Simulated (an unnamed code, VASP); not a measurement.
# Cross-check of HfS2 between VASP and the unnamed code, part 2 of 3

Wanted: the spread between two codes on one cell, functional and k mesh.  The cell is taken from a series of runs on this material, whose earlier steps may have relaxed or scaled it; both programs get it as it stands.

VASP 6.6.1 and the unnamed code.

So far: The starting structure; VASP: zone-centre phonons, PBE.

**2. VASP: zone-centre phonons, PBE (continued)**

Level of this step: PBE; plane waves and PAW (Hf_pv, S) (VASP).

OUTCAR, selected parts (step 2):

```text
ion  position               nearest neighbor table
   1  0.000  0.000  0.000-   2 2.55   3 2.55   2 2.55   3 2.55   2 2.55   3 2.55
   2  0.667  0.333  0.782-   1 2.55   1 2.55   1 2.55
   3  0.333  0.667  0.218-   1 2.55   1 2.55   1 2.55

  LATTYP: Found a hexagonal cell.
 ALAT       =     3.6470469358
 C/A-ratio  =     1.8134532491

 Subroutine GETGRP returns: Found 12 space group operations
 (whereof 12 operations were pure point group operations)

The static configuration has the point symmetry D_3d.

 Found     17 irreducible k-points:

   k-points           NKPTS =     17   k-points in BZ     NKDIM =     17   number of bands    NBANDS=     17

   dimension x,y,z NGX =    24 NGY =   24 NGZ =   48
   dimension x,y,z NGXF=    48 NGYF=   48 NGZF=   96

   ENCUT  =  400.0 eV  29.40 Ry    5.42 a.u.   5.95  5.95 10.79*2*pi/ulx,y,z

   NELECT =      22.0000    total number of electrons

 k-points in reciprocal lattice and weights: Automatic mesh
   0.00000000  0.00000000  0.00000000       0.009
   0.16666667  0.00000000  0.00000000       0.056
   0.33333333  0.00000000  0.00000000       0.056
   0.50000000  0.00000000  0.00000000       0.028
   0.16666667  0.16666667  0.00000000       0.056
   0.33333333  0.16666667  0.00000000       0.111
   0.33333333  0.33333333  0.00000000       0.019
   0.00000000  0.00000000  0.33333333       0.019
   0.16666667  0.00000000  0.33333333       0.056
[...]
-0.16666667  0.50000000  0.33333333       0.111
   0.33333333  0.33333333  0.33333333       0.037

 average (electrostatic) potential at core
       1 -40.4768       2 -88.3114       3 -88.3114

  Total        0.0076265      0.0076265      0.0226171      0.0000000      0.0000000      0.0000000
  in kB        0.1603893      0.1603893      0.4756489      0.0000000      0.0000000      0.0000000
  external PRESSURE =       0.2654758 kB  Pullay stress =       0.0000000 kB

  energy-cutoff  :      400.00
  volume of cell :       76.18
      direct lattice vectors                 reciprocal lattice vectors
     3.647046936  0.000000000  0.000000000     0.274194442  0.158306235  0.000000000
    -1.823523468  3.158435295  0.000000000     0.000000000  0.316612470  0.000000000
     0.000000000  0.000000000  6.613749116     0.000000000  0.000000000  0.151200171

 POSITION                                       TOTAL-FORCE (eV/Angst)
 -----------------------------------------------------------------------------------
      0.00000      0.00000      0.00000        -0.000000      0.000000      0.000000
      1.82352      1.05281      5.17150         0.000000      0.000000      0.002039
     -0.00000      2.10562      1.44225        -0.000000     -0.000000     -0.002039
 -----------------------------------------------------------------------------------
    total drift:                                0.000000      0.000000     -0.000000

 MACROSCOPIC STATIC DIELECTRIC TENSOR (including local field effects in DFT)
 ------------------------------------------------------
          10.376469     0.000000     0.000000
           0.000000    10.376469    -0.000000
           0.000000     0.000000     3.544965
 ------------------------------------------------------

 PIEZOELECTRIC TENSOR (including local field effects)  for field in x, y, z        (C/m^2)
          XX          YY          ZZ          XY          YZ          ZX
  --------------------------------------------------------------------------------
  x     0.00000     0.00000     0.00000     0.00000     0.00000     0.00000
  y     0.00000     0.00000     0.00000     0.00000     0.00000     0.00000
  z     0.00000     0.00000     0.00000     0.00000     0.00000     0.00000

 BORN EFFECTIVE CHARGES (including local field effects) (in |e|, cummulative output)
 ---------------------------------------------------------------------------------
 ion    1
    1     7.35253     0.00000     0.00000
    2     0.00000     7.35253    -0.00000
    3     0.00000    -0.00000     1.44338
 ion    2
    1    -3.67626     0.00000     0.00000
    2     0.00000    -3.67626    -0.00000
    3     0.00000     0.00000    -0.72169
 ion    3
    1    -3.67626     0.00000     0.00000
    2     0.00000    -3.67626    -0.00000
    3     0.00000     0.00000    -0.72169

 Eigenvectors and eigenvalues of the dynamical matrix
 ----------------------------------------------------

   1 f  =    9.475719 THz    59.537698 2PiTHz  316.075963 cm-1    39.188407 meV
             X         Y         Z           dx          dy          dz
      0.000000  0.000000  0.000000     0.000000   -0.000000   -0.000000
      1.823523  1.052812  5.171504     0.000000    0.000000   -0.707107
     -0.000000  2.105624  1.442245    -0.000000    0.000000    0.707107

   2 f  =    9.076775 THz    57.031061 2PiTHz  302.768634 cm-1    37.538509 meV
             X         Y         Z           dx          dy          dz
      0.000000  0.000000  0.000000     0.000000   -0.000000    0.514238
      1.823523  1.052812  5.171504     0.000000    0.000000   -0.606448
     -0.000000  2.105624  1.442245    -0.000000    0.000000   -0.606448

   3 f  =    7.550651 THz    47.442140 2PiTHz  251.862610 cm-1    31.226970 meV
             X         Y         Z           dx          dy          dz
      0.000000  0.000000  0.000000    -0.000000    0.000000   -0.000000
      1.823523  1.052812  5.171504    -0.000101   -0.707107    0.000000
     -0.000000  2.105624  1.442245     0.000101    0.707107    0.000000

   4 f  =    7.550651 THz    47.442140 2PiTHz  251.862610 cm-1    31.226970 meV
             X         Y         Z           dx          dy          dz
      0.000000  0.000000  0.000000    -0.000000    0.000000   -0.000000
      1.823523  1.052812  5.171504    -0.707107    0.000101   -0.000000
     -0.000000  2.105624  1.442245     0.707107   -0.000101   -0.000000

   5 f  =    4.071186 THz    25.580018 2PiTHz  135.800159 cm-1    16.837066 meV
             X         Y         Z           dx          dy          dz
      0.000000  0.000000  0.000000    -0.000066   -0.512801    0.000000
      1.823523  1.052812  5.171504     0.000078    0.607057    0.000000
     -0.000000  2.105624  1.442245     0.000078    0.607057    0.000000

   6 f  =    4.071186 THz    25.580018 2PiTHz  135.800159 cm-1    16.837066 meV
             X         Y         Z           dx          dy          dz
      0.000000  0.000000  0.000000     0.512801   -0.000066    0.000000
      1.823523  1.052812  5.171504    -0.607057    0.000078    0.000000
     -0.000000  2.105624  1.442245    -0.607057    0.000078    0.000000

   7 f/i=    0.001152 THz     0.007241 2PiTHz    0.038440 cm-1     0.004766 meV
             X         Y         Z           dx          dy          dz
      0.000000  0.000000  0.000000     0.000000   -0.000000   -0.857647
      1.823523  1.052812  5.171504     0.000000   -0.000000   -0.363621
     -0.000000  2.105624  1.442245     0.000000   -0.000000   -0.363621

   8 f/i=    0.006302 THz     0.039598 2PiTHz    0.210219 cm-1     0.026064 meV
             X         Y         Z           dx          dy          dz
      0.000000  0.000000  0.000000    -0.661779   -0.546886   -0.000000
      1.823523  1.052812  5.171504    -0.279513   -0.230986   -0.000000
     -0.000000  2.105624  1.442245    -0.279513   -0.230986   -0.000000

   9 f/i=    0.006302 THz     0.039598 2PiTHz    0.210219 cm-1     0.026064 meV
             X         Y         Z           dx          dy          dz
      0.000000  0.000000  0.000000     0.546886   -0.661779    0.000000
      1.823523  1.052812  5.171504     0.230986   -0.279513    0.000000
     -0.000000  2.105624  1.442245     0.230986   -0.279513    0.000000

 MACROSCOPIC STATIC DIELECTRIC TENSOR IONIC CONTRIBUTION
 ------------------------------------------------------
          40.244498    -0.000000     0.000000
          -0.000000    40.244498    -0.000000
           0.000000    -0.000000     0.311061
 ------------------------------------------------------

 ELASTIC MODULI CONTR FROM IONIC RELAXATION (kBar)
 Direction    XX          YY          ZZ          XY          YZ          ZX
 --------------------------------------------------------------------------------
 XX        -403.7947   -276.7687   -584.9633      0.0000    208.6289     -0.0000
 YY        -276.7687   -403.7947   -584.9633     -0.0000   -208.6289      0.0000
 ZZ        -584.9633   -584.9633  -1005.5848     -0.0000     -0.0000      0.0000
 XY           0.0000     -0.0000     -0.0000    -63.5130     -0.0000    191.1909
 YZ         208.6289   -208.6289     -0.0000     -0.0000   -685.3086      0.0000
 ZX          -0.0000      0.0000      0.0000    191.1909      0.0000   -575.5350
 --------------------------------------------------------------------------------

 PIEZOELECTRIC TENSOR IONIC CONTR  for field in x, y, z        (C/m^2)
          XX          YY          ZZ          XY          YZ          ZX
  --------------------------------------------------------------------------------
  x    -0.00000    -0.00000    -0.00000     0.00000     0.00000     0.00000
  y     0.00000     0.00000     0.00000     0.00000    -0.00000    -0.00000
  z     0.00000     0.00000     0.00000     0.00000     0.00000    -0.00000
```

The dielectric response converges more slowly with the mesh than energies do, so tensor and charges may still move on a finer one.

Measured cost of the runs behind these results (PBE, HfS2, 3 atoms, k-mesh 6×6×3), on shared hosts:

| program | run | cutoff | hardware | wall time |
| --- | --- | --- | --- | --- |
| VASP | DFPT phonons and dielectric response | 400 eV | 2 MPI ranks of AMD EPYC 7R43 (Zen 3) | not given |
| unnamed code | DFPT phonons | 420 eV | 4 threads of Arm Neoverse N1 | 92 s |

**A fault in the set-up: too coarse a k mesh for the dielectric tensor**

The dielectric tensor of VASP's phonon run of HfS2 at PBE with ENCUT = 400 comes from a 6×6×3 mesh. It converges far more slowly with the k mesh than the energy does, because the transitions with the least energy weigh most and often lie in a small part of the zone. VASP doesn't warn of that, so only denser meshes can show it.

The rerun has a denser mesh (without the modes, to save time). Changes to INCAR:

```diff
-IBRION = 8
```

KPOINTS:

```
Automatic mesh
0
Gamma
18 18 9
0 0 0
```

VASP rounds the bands to 24 for these ranks. Before and after:

| run | k mesh | ε∞ xx | Born charge xx of the first Hf (e) | Born charge zz of the first Hf (e) | Born charge xx of the first S (e) |
| --- | --- | --- | --- | --- | --- |
| first run | 6×6×3 | 10.376 | 7.353 | 1.443 | -3.676 |
| the same again | 6×6×3 | 10.377 | 7.353 | 1.443 | -3.676 |
| test | 9×9×5 | 9.207 | 6.811 | 1.424 | -3.405 |
| test | 12×12×6 | 8.956 | 6.729 | 1.421 | -3.364 |
| rerun | 18×18×9 | 8.897 | 6.714 | 1.422 | -3.357 |

The last two rows agree within 0.060 in ε∞ and 0.015 e, so these results are converged in this setting to about that. The first run was on 2 MPI ranks of AMD EPYC 7R43 (Zen 3), shared host. The new runs used another build of VASP 6.6.1, on 16 MPI ranks of AMD EPYC (Zen 4) in a virtual machine, shared host.

ε∞ xx goes from 10.376 to 8.897 (-14.3 %), the Born charge xx of the first Hf goes from 7.353 to 6.714 e (-8.7 %) and the Born charge xx of the first S goes from -3.676 to -3.357 e (-8.7 %). These values supersede the first ones. Other numbers and conclusions that rest on the first run may be off too.

(Part 2 of 3 ends here.)

[Lines on the potential files, build, host, timing and source positions are cut from VASP's logs without a mark.]

[Logs are printed without paths, hosts, clocks, repeated set-up lines and the standing remarks that a program may print on its own settings, such as how far it seeks lower states.]

[Hosts, paths, dates, database ids (printed as entryN), source tags and the programs' standing remarks are cut or masked in the printed files.]
